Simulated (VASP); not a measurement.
# AlInAs2 (P-4m2) in VASP: G0W0 quasiparticle levels with PBE

Aim: the G0W0 quasiparticle levels of AlInAs2 with PBE.

All numbers are computed with VASP 6.6.1; they aren't measurements. Logs are shortened: lines on timing, memory, paths and dates and some standing lists are left out, and cuts for length are marked.

### Step 1. The cell of the first run

Symmetry: P-4m2, No. 115, tetragonal system. Conventional cell: a = 4.161 Å, b = 4.161 Å, c = 5.889 Å, α = 90.00°, β = 90.00°, γ = 90.00°. Within 3.3 Å of Al (site symmetry -4m2) lie 4 As at 2.48 Å. Within 3.3 Å of As (site symmetry 2mm) lie 2 Al at 2.48 Å and 2 In at 2.62 Å. Within 3.5 Å of In (site symmetry -4m2) lie 4 As at 2.62 Å.

### Step 2. G0W0 quasiparticle levels, PBE

POSCAR reads:

```
AlInAs2
1.0
    4.1607941859      0.0000000000      0.0000000000
    0.0000000000      4.1607941859      0.0000000000
    0.0000000000      0.0000000000      5.8893366300
Al As In
1 2 1
Direct
    0.0000000000      0.0000000000      0.0000000000
    0.0000000000      0.5000000000      0.2285316911
    0.5000000000      0.0000000000      0.7714683089
    0.5000000000      0.5000000000      0.5000000000
```

INCAR.step1 reads:

```
ALGO     = Normal         # electronic algorithm
EDIFF    = 1E-8           # SCF threshold, eV
ENCUT    = 500            # plane-wave cutoff, eV
GGA      = PE             # functional
ISMEAR   = 0              # smearing method
LASPH    = True           # aspherical terms in the spheres
LCHARG   = False          # write CHGCAR
LREAL    = False          # projectors in reciprocal space
LWAVE    = True           # write WAVECAR
NELM     = 80             # most SCF steps
PREC     = Accurate       # precision mode
SIGMA    = 0.01           # smearing width, eV
```

INCAR.step2 reads:

```
ALGO     = Exact          # electronic algorithm
EDIFF    = 1E-8           # SCF threshold, eV
ENCUT    = 500            # plane-wave cutoff, eV
GGA      = PE             # functional
ISMEAR   = 0              # smearing method
ISTART   = 1            
LASPH    = True           # aspherical terms in the spheres
LCHARG   = False          # write CHGCAR
LOPTICS  = True           # frequency-dependent dielectric function
LREAL    = False          # projectors in reciprocal space
LWAVE    = True           # write WAVECAR
NBANDS   = 43             # bands
NELM     = 1              # most SCF steps
PREC     = Accurate       # precision mode
SIGMA    = 0.01           # smearing width, eV
```

INCAR.step3 reads:

```
ALGO     = EVGW0          # electronic algorithm
EDIFF    = 1E-8           # SCF threshold, eV
ENCUT    = 500            # plane-wave cutoff, eV
ENCUTGW  = 60             # cutoff of the response function
GGA      = PE             # functional
ISMEAR   = 0              # smearing method
ISTART   = 1            
LASPH    = True           # aspherical terms in the spheres
LCHARG   = False          # write CHGCAR
LREAL    = False          # projectors in reciprocal space
LWAVE    = False          # write WAVECAR
NBANDS   = 43             # bands
NBANDSGW = 21           
NELMGW   = 1            
NOMEGA   = 48             # frequency points
PREC     = Accurate       # precision mode
PRECFOCK = Fast         
SIGMA    = 0.01           # smearing width, eV
```

KPOINTS reads:

```
k-points
0
Gamma
  2 2 2
```

Potentials or basis: VASP PAW PBE potentials, release 64 (Al_GW, As_GW, In_d_GW).

Started as:

```sh
$ cat potpaw_PBE.64/Al_GW/POTCAR potpaw_PBE.64/As_GW/POTCAR potpaw_PBE.64/In_d_GW/POTCAR > POTCAR
$ cp INCAR.step1 INCAR
$ mpirun -np 1 vasp_std > vasp.out
$ cp INCAR.step2 INCAR
$ mpirun -np 1 vasp_std > vasp.out
$ cp INCAR.step3 INCAR
$ mpirun -np 1 vasp_std > vasp.out
```

OUTCAR:

```text
EDIFF = 1E-8
   ENCUT = 500
   ENCUTGW = 60
   GGA = PE
   ISMEAR = 0
   ISTART = 1
   LASPH = True
   LREAL = False
   NELMGW = 1
   PREC = Accurate
   PRECFOCK = Fast

 ion  position               nearest neighbor table
   1  0.000  0.000  0.000-   2 2.48   3 2.48   2 2.48   3 2.48
   2  0.000  0.500  0.229-   1 2.48   1 2.48   4 2.62   4 2.62
   3  0.500  0.000  0.771-   1 2.48   1 2.48   4 2.62   4 2.62
   4  0.500  0.500  0.500-   2 2.62   3 2.62   3 2.62   2 2.62

  LATTYP: Found a simple tetragonal cell.
 ALAT       =     4.1607941859
 C/A-ratio  =     1.4154356997

  Lattice vectors:

 A1 = (   4.1607941859,   0.0000000000,   0.0000000000)
 A2 = (   0.0000000000,   4.1607941859,   0.0000000000)
 A3 = (   0.0000000000,   0.0000000000,   5.8893366300)

Analysis of symmetry for initial positions (statically):
=====================================================================
 Subroutine PRICEL returns:
 Original cell was already a primitive cell.

 Routine SETGRP: Setting up the symmetry group for a
 simple tetragonal supercell.

 Subroutine GETGRP returns: Found  8 space group operations
 (whereof  8 operations were pure point group operations)
 out of a pool of 16 trial point group operations.

The static configuration has the point symmetry D_2d.

Analysis of symmetry for dynamics (positions and initial velocities):
=====================================================================
 Subroutine PRICEL returns:
 Original cell was already a primitive cell.

 Routine SETGRP: Setting up the symmetry group for a
 simple tetragonal supercell.

 Subroutine GETGRP returns: Found  8 space group operations
 (whereof  8 operations were pure point group operations)
 out of a pool of 16 trial point group operations.

The dynamic configuration has the point symmetry D_2d.

 Subroutine INISYM returns: Found  8 space group operations
 (whereof  8 operations are pure point group operations),
 and found     1 'primitive' translations

----------------------------------------------------------------------------------------

                                     Primitive cell

  volume of cell :     101.9574

  direct lattice vectors                    reciprocal lattice vectors
     4.160794186  0.000000000  0.000000000     0.240338732  0.000000000  0.000000000
     0.000000000  4.160794186  0.000000000     0.000000000  0.240338732  0.000000000
     0.000000000  0.000000000  5.889336630     0.000000000  0.000000000  0.169798411

  length of vectors
     4.160794186  4.160794186  5.889336630     0.240338732  0.240338732  0.169798411

  position of ions in fractional coordinates (direct lattice)
     0.000000000  0.000000000  0.000000000
     0.000000000  0.500000000  0.228531691
     0.500000000  0.000000000  0.771468309
     0.500000000  0.500000000  0.500000000

  ion indices of the primitive-cell ions
   primitive index   ion index
                 1           1
                 2           2
                 3           3
                 4           4

----------------------------------------------------------------------------------------

 KPOINTS: k-points

Automatic generation of k-mesh.
 Grid dimensions read from file:
 generate k-points for:    2    2    2

 Generating k-lattice:

  Cartesian coordinates                     Fractional coordinates (reciprocal lattice)
     0.120169366  0.000000000  0.000000000     0.500000000  0.000000000  0.000000000
     0.000000000  0.120169366  0.000000000     0.000000000  0.500000000  0.000000000
     0.000000000  0.000000000  0.084899205     0.000000000  0.000000000  0.500000000

  Length of vectors
     0.120169366  0.120169366  0.084899205

  Shift w.r.t. Gamma in fractional coordinates (k-lattice)
     0.000000000  0.000000000  0.000000000

 Subroutine IBZKPT returns following result:
 ===========================================

 Found      6 irreducible k-points:

 Following reciprocal coordinates:
            Coordinates               Weight
  0.000000  0.000000  0.000000      1.000000
  0.500000  0.000000  0.000000      2.000000
  0.500000  0.500000  0.000000      1.000000
  0.000000  0.000000  0.500000      1.000000
  0.500000  0.000000  0.500000      2.000000
  0.500000  0.500000  0.500000      1.000000
   k-points           NKPTS =      6   k-points in BZ     NKDIM =      8   number of bands    NBANDS=     43
   number of dos      NEDOS =    301   number of ions     NIONS =      4
   total plane-waves  NPLWV =  43200
   dimension x,y,z NGX =    30 NGY =   30 NGZ =   48
   dimension x,y,z NGXF=    60 NGYF=   60 NGZF=   96
   ions per type =               1   2   1
   NGX,Y,Z   is equivalent  to a cutoff of  11.99, 11.99, 13.55 a.u.
   NGXF,Y,Z  is equivalent  to a cutoff of  23.97, 23.97, 27.10 a.u.
 SYSTEM =  unknown system
   PREC   = accura    normal or accurate (medium, high low for compatibility)
   ISTART =      1    job   : 0-new  1-cont  2-samecut
   ICHARG =      0    charge: 1-file 2-atom 10-const
   ISPIN  =      1    spin polarized calculation?
   LNONCOLLINEAR =      F non collinear calculations
   LSORBIT =      F    spin-orbit coupling
   LASPH  =      T    aspherical Exc in radial PAW
   ENCUT  =  500.0 eV  36.75 Ry    6.06 a.u.   7.59  7.59 10.74*2*pi/ulx,y,z
   NELM   =     60;   NELMIN=  2; NELMDL=  0     # of ELM steps
   EDIFF  = 0.1E-07   stopping-criterion for ELM
   LREAL  =      F    real-space projection
   EDIFFG = 0.1E-06   stopping-criterion for IOM
   NSW    =      0    number of steps for IOM
   IBRION =     -1    ionic relax: 0-MD 1-quasi-New 2-CG
   NFREE  =      0    steps in history (QN), initial steepest desc. (CG)
   ISIF   =      0    stress and relaxation
   ISYM   =      3    0-nonsym 1-usesym 2-fastsym
   POTIM  = 0.5000    time-step for ionic-motion
   TEBEG  =    0.0;   TEEND  =   0.0 temperature during run
   PSTRESS=    0.0 pullay stress
   NELECT =      26.0000    total number of electrons
   NUPDOWN=      -1.0000    fix difference up-down
   EMIN   =  10.00;   EMAX   =-10.00  energy-range for DOS
   EFERMI =   0.00;   METHOD = LEGACY
   ISMEAR =     0;   SIGMA  =   0.01  broadening in eV -4-tet -1-fermi 0-gaus
   EFERMI_NEDOS =   21; number of points for ismear=-14 and -15
   IALGO  =     38    algorithm
   IMIX   =      4    mixing-type and parameters
     AMIX     =   0.40;   BMIX     =  1.00
     AMIX_MAG =   1.60;   BMIX_MAG =  1.00
  volume/ion in A,a.u.               =      25.49       172.01
  Fermi-wavevector in a.u.,A,eV,Ry     =   1.038149  1.961817 14.663723  1.077753
  Thomas-Fermi vector in A             =   2.172620
   LORBIT       =      0    0 simple, 1 ext, 2 COOP (PROOUT), +10 PAW based schemes
   GGA     = PE    functional components
   LHFCALC =     T    Hartree Fock is set to
   PRECFOCK=fast      Normal, Fast or Accurate (Low or Medium for compatibility)
   ENCUT4O =  -1.0   cutoff for four orbital integrals eV
   NKREDX  =     1    reduce k-point grid by
   NKREDY  =     1    reduce k-point grid by
   NKREDZ  =     1    reduce k-point grid by
   AEXX    =    1.0000 exact exchange contribution
   HFSCREEN=    0.0000 screening length (either q_TF or 0.3 A-1)
   HFSCREENC=   0.0000 screening length for correlation (either q_TF or 0.3 A-1)
   ENCUTFOCK=  -1.0 apply spherical cutoff to Coloumb kernel
   IVDW    =     0    specifies the selected vdW correction
   LEPSILON=     F    determine dielectric tensor
   LRPA    =     F    only Hartree local field effects (RPA)
   LRPAFORCE           =     F    calculate RPA forces
   ENCUTGW             =  60.0    cutoff for response function in eV
   ENCUTGWSOFT         =  48.0    soft cutoff for Coulomb kernel in GW response function in eV
   ENCUTLF             =  -1.0    cutoff for local field effects
   NELMGW              =     1    number of iterations in solving QP/BSE equation
   NELMHF              =     1    number of iterations in the inner HF iteration
   NKREDLFX            =     1    NKREDLFY  =   1   NKREDLFZ  =   1
 non-spin polarized calculation
 Gauss-broadening in eV      SIGMA  =   0.01
  energy-cutoff  :      500.00
  volume of cell :      101.96
 maximum number of plane-waves:      2616
  NGX = 18; NGY = 18; NGZ = 28
   NGX = 15   NGY = 15   NGZ = 21
 maximum number of plane-waves:       114
 NGX is ok and might be reduce to    12

 QP shifts <psi_nk| G(iteration)W_0 |psi_nk>: iteration 1
 for sc-GW calculations column KS-energies equals QP-energies in previous step
 and V_xc(KS)=  KS-energies - (<T + V_ion + V_H > + <T+V_H+V_ion>^1  + <V_x>^1)

 k-point   1 :       0.0000    0.0000    0.0000
  band No.  KS-energies  QP-energies   sigma(KS)   V_xc(KS)     V^pw_x(r,r')   Z            occupation Imag(sigma)

      1     -10.9937     -12.5008     -18.6231     -16.4591     -25.1938       0.6964       2.0000       0.3287
      2     -10.8706     -12.4626     -18.9328     -16.6690     -25.4311       0.7033       2.0000       0.3084
      3     -10.8706     -12.4626     -18.9328     -16.6690     -25.4311       0.7033       2.0000       0.3084
      4     -10.8211     -12.4027     -18.9003     -16.6424     -25.3206       0.7005       2.0000       0.2458
      5     -10.7757     -12.3781     -18.9865     -16.7093     -25.4236       0.7037       2.0000       0.2421
      6      -8.2932      -8.1656     -10.7746     -10.9749     -17.7347       0.6368       2.0000       1.1465
[... 13 lines left out ...]
     20      11.4939      11.9777      -6.8712      -7.4971      -2.3649       0.7729       0.0000      -0.3331
     21      12.3347      13.1771      -7.9611      -9.0696      -3.8128       0.7599       0.0000      -0.2770

 k-point   2 :       0.5000    0.0000    0.0000
  band No.  KS-energies  QP-energies   sigma(KS)   V_xc(KS)     V^pw_x(r,r')   Z            occupation Imag(sigma)

      1     -10.9790     -12.4759     -18.6121     -16.4615     -25.2033       0.6960       2.0000       0.3413
      2     -10.9187     -12.4656     -18.7620     -16.5552     -25.2885       0.7010       2.0000       0.3076
      3     -10.8672     -12.4659     -18.9406     -16.6746     -25.4368       0.7055       2.0000       0.3078
      4     -10.8003     -12.3850     -18.9269     -16.6715     -25.3525       0.7026       2.0000       0.2442
      5     -10.7936     -12.3907     -18.9533     -16.6812     -25.3962       0.7029       2.0000       0.2488
      6      -7.0066      -6.8444     -11.3882     -11.6249     -17.8326       0.6852       2.0000       0.9679
[... 13 lines left out ...]
     20       9.3660      10.0921      -8.4034      -9.3443      -4.4783       0.7717       0.0000      -0.2360
     21       9.5168      10.2735      -8.2581      -9.2489      -4.2763       0.7638       0.0000      -0.2283
[... 58 lines left out ...]
      5     -10.7935     -12.3922     -18.9530     -16.6815     -25.3967       0.7038       2.0000       0.2463
      6      -6.9330      -6.7562     -11.4431     -11.7045     -17.8717       0.6767       2.0000       0.9645
[... 13 lines left out ...]
     20      10.4709      10.8053      -7.0824      -7.5244      -2.6354       0.7568       0.0000      -0.2864
     21      10.8815      11.1879      -6.9822      -7.3862      -2.5640       0.7585       0.0000      -0.3059

 k-point   6 :       0.5000    0.5000    0.5000
  band No.  KS-energies  QP-energies   sigma(KS)   V_xc(KS)     V^pw_x(r,r')   Z            occupation Imag(sigma)

      1     -10.9728     -12.4740     -18.6359     -16.4800     -25.2241       0.6963       2.0000       0.3375
      2     -10.9728     -12.4740     -18.6359     -16.4800     -25.2241       0.6963       2.0000       0.3375
      3     -10.8165     -12.4121     -18.9510     -16.6831     -25.4087       0.7036       2.0000       0.2652
      4     -10.8165     -12.4121     -18.9510     -16.6831     -25.4087       0.7036       2.0000       0.2652
      5     -10.7895     -12.3890     -18.9530     -16.6918     -25.3758       0.7074       2.0000       0.2462
      6      -6.2819      -6.1048     -11.7927     -12.0441     -18.0045       0.7046       2.0000       0.9044
[... 13 lines left out ...]
     20       9.3709      10.0343      -8.0906      -8.9449      -4.2567       0.7766       0.0000      -0.2139
     21       9.5509       9.9305      -7.5099      -8.0020      -3.6144       0.7712       0.0000      -0.1881
```

It took 3.3 min on 1 thread of AMD EPYC 9R45 (Zen 5), shared host; peak memory 1.2 GiB.

What came out:

```
Band gap on the k mesh, mean-field level : 0.62 eV, direct
Quasiparticle gap                        : 1.29 eV
Least direct quasiparticle gap           : 1.29 eV
```

Mean-field levels at points of the mesh, in eV from the valence-band top:
```
           k point  band 11  band 12  band 13  band 14  band 15  band 16
(0.00, 0.00, 0.00)    -0.31     0.00     0.00     0.62     1.63     2.04
(0.50, 0.00, 0.00)    -2.79    -1.38    -0.74     2.51     3.21     4.96
(0.50, 0.50, 0.00)    -2.30    -2.30    -2.10     1.38     1.38     1.48
(0.00, 0.00, 0.50)    -1.78    -1.13    -1.13     2.00     2.45     2.96
(0.50, 0.00, 0.50)    -1.05    -0.89    -0.62     1.14     1.49     4.11
(0.50, 0.50, 0.50)    -2.98    -2.90    -2.90     4.27     4.27     4.48
```

Caveat: the k points lie up to 0.76 Å⁻¹ apart; screening cutoff and mesh are small and nothing is extrapolated, so the quasiparticle values aren't converged; spin-orbit coupling is left out, which moves the levels of the heavy elements.

A closer look at the VASP input:

There is a warning in the output of the VASP run above:

```
Automatic setting of frequency mesh for GW failed. Frequency mesh
properly not suitable for determining QP energies. Consider
increasing number of kpoints.
```

The frequency grid, with NOMEGA = 48 and OMEGAMAX left to VASP, is too coarse for a Kohn–Sham gap of 0.62 eV. The warning speaks of k-points, but it appears when OMEGAMAX/NOMEGA is more than about half the Kohn–Sham gap, and a denser frequency grid ends it on the same k mesh.

So the calculation was run again with these lines in the INCAR, all else as before:

```
NOMEGA = 112
OMEGAMAX = 30
```

The warning no longer appears. A third run, with NOMEGA = 208, tests whether that is enough.

|  | first run | second run | third run |
| --- | --- | --- | --- |
| quasiparticle gap (eV) | 1.29 | 1.28 | 1.25 |

Here the coarse grid did little harm: the three gaps lie within 0.04 eV. That could only be known by checking. The k mesh, the bands and the response cutoff are unchanged, so this says nothing about their convergence.

All runs used VASP 6.6.1, the later ones in a build with local bug fixes that don't change this comparison. The second took 228 s on one core of an Intel Xeon 6975P-C, on a shared host.
